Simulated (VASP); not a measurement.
# Mg2Sb3 (P-3m1) in VASP: notebook

Mg2Sb3 is run at these levels: LDA; tasks: single point.

Program: VASP 6.6.1. These are calculated values, not measurements. Logs are shortened: lines on timing, memory, paths and dates and some standing lists are left out, and cuts for length are marked.

## (1) The cell of the first run

It takes space group P-3m1 (No. 164, trigonal). Conventional cell: a = 4.695 Å, b = 4.695 Å, c = 7.490 Å, α = 90.00°, β = 90.00°, γ = 120.00°. Mg (site symmetry 3m) has 7 Sb at 2.98 to 3.32 Å and 3 Mg at 3.67 Å within 3.9 Å. Within 3.9 Å of Sb (site symmetry 3m) lie 3 Sb at 2.97 Å and 4 Mg at 3.11 to 3.32 Å. Within 3.9 Å of Sb (site symmetry -3m) lie 6 Mg at 2.98 Å.

## (2) Single point, LDA

INCAR reads:

```
PREC = Accurate
ENCUT = 600
EDIFF = 1E-6
ISMEAR = -1
SIGMA = 0.05
LREAL = False
LASPH = True
NELM = 120
ALGO = Normal
ISIF = 2
LWAVE = False
LCHARG = False
NBANDS = 40
GGA_COMPAT = False
```

KPOINTS reads:

```
regular mesh
0
Gamma
  6 6 3
```

POSCAR reads:

```
Mg2Sb3
1.0
    4.6953600000      0.0000000000      0.0000000000
   -2.3476800000      4.0663000000      0.0000000000
    0.0000000000      0.0000000000      7.4903300000
Mg Sb
2 3
Direct
    0.3333333333      0.6666666667      0.1648300000
    0.6666666667      0.3333333333      0.8351700000
    0.3333333333      0.6666666667      0.5802700000
    0.6666666667      0.3333333333      0.4197300000
    0.0000000000      0.0000000000      0.0000000000
```

Potentials or basis: VASP PAW LDA potentials, release 64 (Mg_sv, Sb_d_GW).

Run with:

```console
$ cat potpaw_LDA.64/Mg_sv/POTCAR potpaw_LDA.64/Sb_d_GW/POTCAR > POTCAR
$ mpirun -np 1 vasp_std > vasp.out
```

OUTCAR:

```text
PREC = Accurate
   ENCUT = 600
   EDIFF = 1E-6
   ISMEAR = -1
   LREAL = False
   LASPH = True
   NELM = 120
   ISIF = 2

 ion  position               nearest neighbor table
   1  0.333  0.667  0.165-
   2  0.667  0.333  0.835-
   3  0.333  0.667  0.580-   4 2.97   4 2.97   4 2.97
   4  0.667  0.333  0.420-   3 2.97   3 2.97   3 2.97
   5  0.000  0.000  0.000-

  LATTYP: Found a hexagonal cell.
 ALAT       =     4.6953600000
 C/A-ratio  =     1.5952621311

  Lattice vectors:

 A1 = (   4.6953600000,   0.0000000000,   0.0000000000)
 A2 = (  -2.3476800000,   4.0663000000,   0.0000000000)
 A3 = (   0.0000000000,   0.0000000000,   7.4903300000)

Analysis of symmetry for initial positions (statically):
=====================================================================
 Subroutine PRICEL returns:
 Original cell was already a primitive cell.

 Routine SETGRP: Setting up the symmetry group for a
 hexagonal supercell.

 Subroutine GETGRP returns: Found 12 space group operations
 (whereof 12 operations were pure point group operations)
 out of a pool of 24 trial point group operations.

The static configuration has the point symmetry D_3d.

Analysis of symmetry for dynamics (positions and initial velocities):
=====================================================================
 Subroutine PRICEL returns:
 Original cell was already a primitive cell.

 Routine SETGRP: Setting up the symmetry group for a
 hexagonal supercell.

 Subroutine GETGRP returns: Found 12 space group operations
 (whereof 12 operations were pure point group operations)
 out of a pool of 24 trial point group operations.

The dynamic configuration has the point symmetry D_3d.

 Subroutine INISYM returns: Found 12 space group operations
 (whereof 12 operations are pure point group operations),
 and found     1 'primitive' translations

----------------------------------------------------------------------------------------

                                     Primitive cell

  volume of cell :     143.0109

  direct lattice vectors                    reciprocal lattice vectors
     4.695360000  0.000000000  0.000000000     0.212976215  0.122961906  0.000000000
    -2.347680000  4.066300000  0.000000000     0.000000000  0.245923813  0.000000000
     0.000000000  0.000000000  7.490330000     0.000000000  0.000000000  0.133505466

  length of vectors
     4.695360000  4.695359099  7.490330000     0.245923766  0.245923813  0.133505466

  position of ions in fractional coordinates (direct lattice)
     0.333333333  0.666666667  0.164830000
     0.666666667  0.333333333  0.835170000
     0.333333333  0.666666667  0.580270000
     0.666666667  0.333333333  0.419730000
     0.000000000  0.000000000  0.000000000

  ion indices of the primitive-cell ions
   primitive index   ion index
                 1           1
                 2           2
                 3           3
                 4           4
                 5           5

----------------------------------------------------------------------------------------

 KPOINTS: regular mesh

Automatic generation of k-mesh.
 Grid dimensions read from file:
 generate k-points for:    6    6    3

 Generating k-lattice:

  Cartesian coordinates                     Fractional coordinates (reciprocal lattice)
     0.035496036  0.020493651  0.000000000     0.166666667  0.000000000  0.000000000
     0.000000000  0.040987302  0.000000000     0.000000000  0.166666667  0.000000000
     0.000000000  0.000000000  0.044501822     0.000000000  0.000000000  0.333333333

  Length of vectors
     0.040987294  0.040987302  0.044501822

  Shift w.r.t. Gamma in fractional coordinates (k-lattice)
     0.000000000  0.000000000  0.000000000

 Subroutine IBZKPT returns following result:
 ===========================================

 Found     17 irreducible k-points:

 Following reciprocal coordinates:
            Coordinates               Weight
  0.000000  0.000000  0.000000      1.000000
  0.166667  0.000000  0.000000      6.000000
  0.333333  0.000000  0.000000      6.000000
  0.500000  0.000000  0.000000      3.000000
  0.166667  0.166667  0.000000      6.000000
  0.333333  0.166667  0.000000     12.000000
[... 9 lines left out ...]
 -0.166667  0.500000  0.333333     12.000000
  0.333333  0.333333  0.333333      4.000000
   k-points           NKPTS =     17   k-points in BZ     NKDIM =     17   number of bands    NBANDS=     40
   number of dos      NEDOS =    301   number of ions     NIONS =      5
   total plane-waves  NPLWV =  96000
   dimension x,y,z NGX =    40 NGY =   40 NGZ =   60
   dimension x,y,z NGXF=    80 NGYF=   80 NGZF=  120
   ions per type =               2   3
   NGX,Y,Z   is equivalent  to a cutoff of  14.16, 14.16, 13.32 a.u.
   NGXF,Y,Z  is equivalent  to a cutoff of  28.33, 28.33, 26.63 a.u.
 SYSTEM =  unknown system
   PREC   = accura    normal or accurate (medium, high low for compatibility)
   ISTART =      0    job   : 0-new  1-cont  2-samecut
   ICHARG =      2    charge: 1-file 2-atom 10-const
   ISPIN  =      1    spin polarized calculation?
   LNONCOLLINEAR =      F non collinear calculations
   LSORBIT =      F    spin-orbit coupling
   LASPH  =      T    aspherical Exc in radial PAW
   ENCUT  =  600.0 eV  44.10 Ry    6.64 a.u.   9.38  9.38 14.96*2*pi/ulx,y,z
   NELM   =    120;   NELMIN=  2; NELMDL= -5     # of ELM steps
   EDIFF  = 0.1E-05   stopping-criterion for ELM
   LREAL  =      F    real-space projection
   EDIFFG = 0.1E-04   stopping-criterion for IOM
   NSW    =      0    number of steps for IOM
   IBRION =     -1    ionic relax: 0-MD 1-quasi-New 2-CG
   NFREE  =      0    steps in history (QN), initial steepest desc. (CG)
   ISIF   =      2    stress and relaxation
   ISYM   =      2    0-nonsym 1-usesym 2-fastsym
   POTIM  = 0.5000    time-step for ionic-motion
   TEBEG  =    0.0;   TEEND  =   0.0 temperature during run
   PSTRESS=    0.0 pullay stress
   NELECT =      65.0000    total number of electrons
   NUPDOWN=      -1.0000    fix difference up-down
   EMIN   =  10.00;   EMAX   =-10.00  energy-range for DOS
   EFERMI =   0.00;   METHOD = LEGACY
   ISMEAR =    -1;   SIGMA  =   0.05  broadening in eV -4-tet -1-fermi 0-gaus
   EFERMI_NEDOS =   21; number of points for ismear=-14 and -15
   IALGO  =     38    algorithm
   IMIX   =      4    mixing-type and parameters
     AMIX     =   0.40;   BMIX     =  1.00
     AMIX_MAG =   1.60;   BMIX_MAG =  1.00
  volume/ion in A,a.u.               =      28.60       193.02
  Fermi-wavevector in a.u.,A,eV,Ry     =   1.258702  2.378602 21.556122  1.584330
  Thomas-Fermi vector in A             =   2.392298
   LORBIT       =      0    0 simple, 1 ext, 2 COOP (PROOUT), +10 PAW based schemes
   GGA     = CA    functional components
   LHFCALC =     F    Hartree Fock is set to
   AEXX    =    0.0000 exact exchange contribution
   IVDW    =     0    specifies the selected vdW correction
   LEPSILON=     F    determine dielectric tensor
   LRPA    =     F    only Hartree local field effects (RPA)
 non-spin polarized calculation
  energy-cutoff  :      600.00
  volume of cell :      143.01
 maximum number of plane-waves:      4796
 NGX is ok and might be reduce to    40
   NGX = 19   NGY = 19   NGZ = 29

 number of electron      64.9999989 magnetization

 Free energy of the ion-electron system (eV)
  ---------------------------------------------------
  ext. energy  EPLUGINS =         0.00000000
  ---------------------------------------------------
  free energy    TOTEN  =       -18.58726548 eV

  energy without entropy =      -18.57285404  energy(sigma->0) =      -18.58005976

 E-fermi :   3.8264     XC(G=0):  -9.4917

 val. band max:        3.7267336248   @ k =   0.1667   0.1667   0.3333
 cond. band min:       3.8654457214   @ k =   0.1667   0.1667   0.0000
 fundamental gap:      0.1387120965
 Fermi energy:         3.8264325604

 k-point     1 :       0.0000    0.0000    0.0000
  band No.  band energies     occupation
      1     -72.1302      2.00000
      2     -72.1300      2.00000
      3     -39.6331      2.00000
      4     -39.6313      2.00000
      5     -39.6238      2.00000
      6     -39.6238      2.00000
[... 32 lines left out ...]
     39       6.7873      0.00000
     40       7.7637      0.00000

 k-point     2 :       0.1667    0.0000    0.0000
  band No.  band energies     occupation
      1     -72.1302      2.00000
      2     -72.1301      2.00000
      3     -39.6330      2.00000
      4     -39.6315      2.00000
      5     -39.6239      2.00000
      6     -39.6238      2.00000
[... 32 lines left out ...]
     39       7.1291      0.00000
     40       7.7558      0.00000

 k-point     3 :       0.3333    0.0000    0.0000
  band No.  band energies     occupation
      1     -72.1301      2.00000
      2     -72.1301      2.00000
      3     -39.6328      2.00000
      4     -39.6317      2.00000
      5     -39.6239      2.00000
      6     -39.6236      2.00000
[... 32 lines left out ...]
     39       8.1102      0.00000
     40       8.8804      0.00000

 k-point     4 :       0.5000    0.0000    0.0000
  band No.  band energies     occupation
      1     -72.1301      2.00000
      2     -72.1301      2.00000
      3     -39.6326      2.00000
      4     -39.6320      2.00000
      5     -39.6239      2.00000
      6     -39.6236      2.00000
[... 32 lines left out ...]
     39       8.9022      0.00000
     40       9.1678      0.00000
[... 471 lines left out ...]
     39       8.5899      0.00000
     40       9.1475      0.00000

 k-point    16 :      -0.1667    0.5000    0.3333
  band No.  band energies     occupation
      1     -72.1302      2.00000
      2     -72.1301      2.00000
      3     -39.6326      2.00000
      4     -39.6320      2.00000
      5     -39.6240      2.00000
      6     -39.6235      2.00000
[... 32 lines left out ...]
     39       8.3662      0.00000
     40       9.3300      0.00000

 k-point    17 :       0.3333    0.3333    0.3333
  band No.  band energies     occupation
      1     -72.1301      2.00000
      2     -72.1301      2.00000
      3     -39.6323      2.00000
      4     -39.6323      2.00000
      5     -39.6241      2.00000
      6     -39.6233      2.00000
[... 32 lines left out ...]
     39       8.3176      0.00000
     40       8.3852      0.00000

------------------------ aborting loop because EDIFF is reached ----------------------------------------

  FORCE on cell =-STRESS in cart. coord.  units (eV):
  Direction    XX          YY          ZZ          XY          YZ          ZX
  --------------------------------------------------------------------------------------
  -------------------------------------------------------------------------------------
  Total       -2.3926210     -2.3926197     -3.0037979      0.0000000      0.0000000      0.0000000
  in kB      -26.8049635    -26.8049497    -33.6520885      0.0000000      0.0000000      0.0000000
  external PRESSURE =     -29.0873339 kB  Pullay stress =       0.0000000 kB

 VOLUME and BASIS-vectors are now :
 -----------------------------------------------------------------------------
  energy-cutoff  :      600.00
  volume of cell :      143.01
      direct lattice vectors                 reciprocal lattice vectors
     4.695360000  0.000000000  0.000000000     0.212976215  0.122961906  0.000000000
    -2.347680000  4.066300000  0.000000000     0.000000000  0.245923813  0.000000000
     0.000000000  0.000000000  7.490330000     0.000000000  0.000000000  0.133505466

 POSITION                                       TOTAL-FORCE (eV/Angst)
 -----------------------------------------------------------------------------------
     -0.00000      2.71087      1.23463         0.000000      0.000000     -0.041597
      2.34768      1.35543      6.25570        -0.000000     -0.000000      0.041597
     -0.00000      2.71087      4.34641        -0.000000     -0.000000     -0.132371
      2.34768      1.35543      3.14392         0.000000      0.000000      0.132371
      0.00000      0.00000      0.00000        -0.000000     -0.000000     -0.000000
 -----------------------------------------------------------------------------------
    total drift:                                0.000000     -0.000000     -0.000000

  FREE ENERGIE OF THE ION-ELECTRON SYSTEM (eV)
  ---------------------------------------------------
  free  energy   TOTEN  =       -18.5872654808 eV

  energy  without entropy=      -18.5728540396  energy(sigma->0) =      -18.58005976
```

Run time: 69 s. Hardware: 1 thread of Intel Xeon 6975P-C (Granite Rapids), shared host; peak memory 0.3 GiB.

What came out:

| Property | Result |
| --- | --- |
| Free energy | -18.5873 eV |
| Pressure | -2.9 GPa |
| Largest force | 0.132 eV/Å |
| Band gap on the k mesh | zero (an odd number of electrons rules out a gap without spin polarisation) |

Forces on the atoms (eV/Å):
```
Mg   0.000  0.000 -0.042
Mg   0.000  0.000  0.042
Sb   0.000  0.000 -0.132
Sb   0.000  0.000  0.132
Sb   0.000  0.000  0.000
```

Stress tensor (GPa, compression positive):
```
-2.68  0.00  0.00
 0.00 -2.68  0.00
 0.00  0.00 -3.37
```

Levels at points of the mesh, in eV from the Fermi level:
```csv
k point,band 31,band 32,band 33,band 34,band 35,band 36
"(0.00, 0.00, 0.00)",-1.07,-0.94,-0.20,0.82,0.82,1.42
"(0.50, 0.00, 0.00)",-1.62,-0.97,-0.61,0.24,1.17,2.79
```

Caveat: the cutoff is under 1.25 times the usual one of these potentials, so pressure, stress and relaxed cells hold a basis-set (Pulay) error; spin-orbit coupling is left out, which moves the levels of the heavy elements.

## (3) Single point, LDA

Edit INCAR of step 2 so:

```diff
@@ -1,3 +1,3 @@
 PREC = Accurate
-ENCUT = 600
+ENCUT = 750
 EDIFF = 1E-6
```

KPOINTS is that of step 2.

POSCAR is that of step 2.

Potentials or basis: VASP PAW LDA potentials, release 64 (Mg_sv, Sb_d_GW).

Run with:

```console
$ cat potpaw_LDA.64/Mg_sv/POTCAR potpaw_LDA.64/Sb_d_GW/POTCAR > POTCAR
$ mpirun -np 1 vasp_std > vasp.out
```

It took 1.9 min on 1 thread of Intel Xeon Platinum 8559C (Emerald Rapids), shared host; peak memory 0.36 GiB.

Results (log left out):

- Free energy: -18.5608 eV
- Pressure: -3.0 GPa
- Largest force: 0.130 eV/Å
- Band gap on the k mesh: zero (an odd number of electrons rules out a gap without spin polarisation)

Forces in eV/Å, atoms in the order of the input:
```
Mg   0.000  0.000 -0.041
Mg   0.000  0.000  0.041
Sb   0.000  0.000 -0.130
Sb   0.000  0.000  0.130
Sb   0.000  0.000  0.000
```

Stress tensor (GPa, compression positive):
```
-2.72  0.00  0.00
 0.00 -2.72  0.00
 0.00  0.00 -3.40
```

Levels at points of the mesh, in eV from the Fermi level:
```csv
k point,band 29,band 30,band 31,band 32,band 33,band 34,band 35,band 36,band 37,band 38
"(0.00, 0.00, 0.00)",-2.58,-1.07,-1.07,-0.94,-0.19,0.83,0.83,1.42,2.92,2.92
"(0.50, 0.00, 0.00)",-3.69,-3.41,-1.62,-0.97,-0.61,0.23,1.17,2.79,4.17,4.18
```

Caveat: spin-orbit coupling is left out, which moves the levels of the heavy elements.

The «fundamental gap» in VASP's log is the distance between the sampled levels on either side of the Fermi energy, which even a metal has on a finite mesh.

A closer look at the VASP input:

There is a fault in the input of one of the VASP runs behind these results (Mg2Sb3, LDA, 6×6×3 mesh, Mg_sv Sb_d_GW). ENCUT = 600 eV leaves little margin over the default cutoff (ENMAX) of the Mg_sv potential. An incomplete basis shows most in the stress, where it acts as a false pressure (Pulay stress), and so also in a relaxed cell. The usual choice for stresses is about 1.3 times the largest ENMAX.

So the calculation was run again with this line in the INCAR, all else as before:

```
ENCUT = 650
```

|  | first run | second run |
| --- | --- | --- |
| pressure (GPa) | -2.91 | -2.94 |
| largest force on an atom (eV/Å) | 0.132 | 0.131 |

Here the values hardly move, which could only be known by checking.

Both runs used VASP 6.6.1, the later one in a build with local bug fixes that don't change this comparison. The second took 100 s on one core of an Intel Xeon 6975P-C, on a shared host.
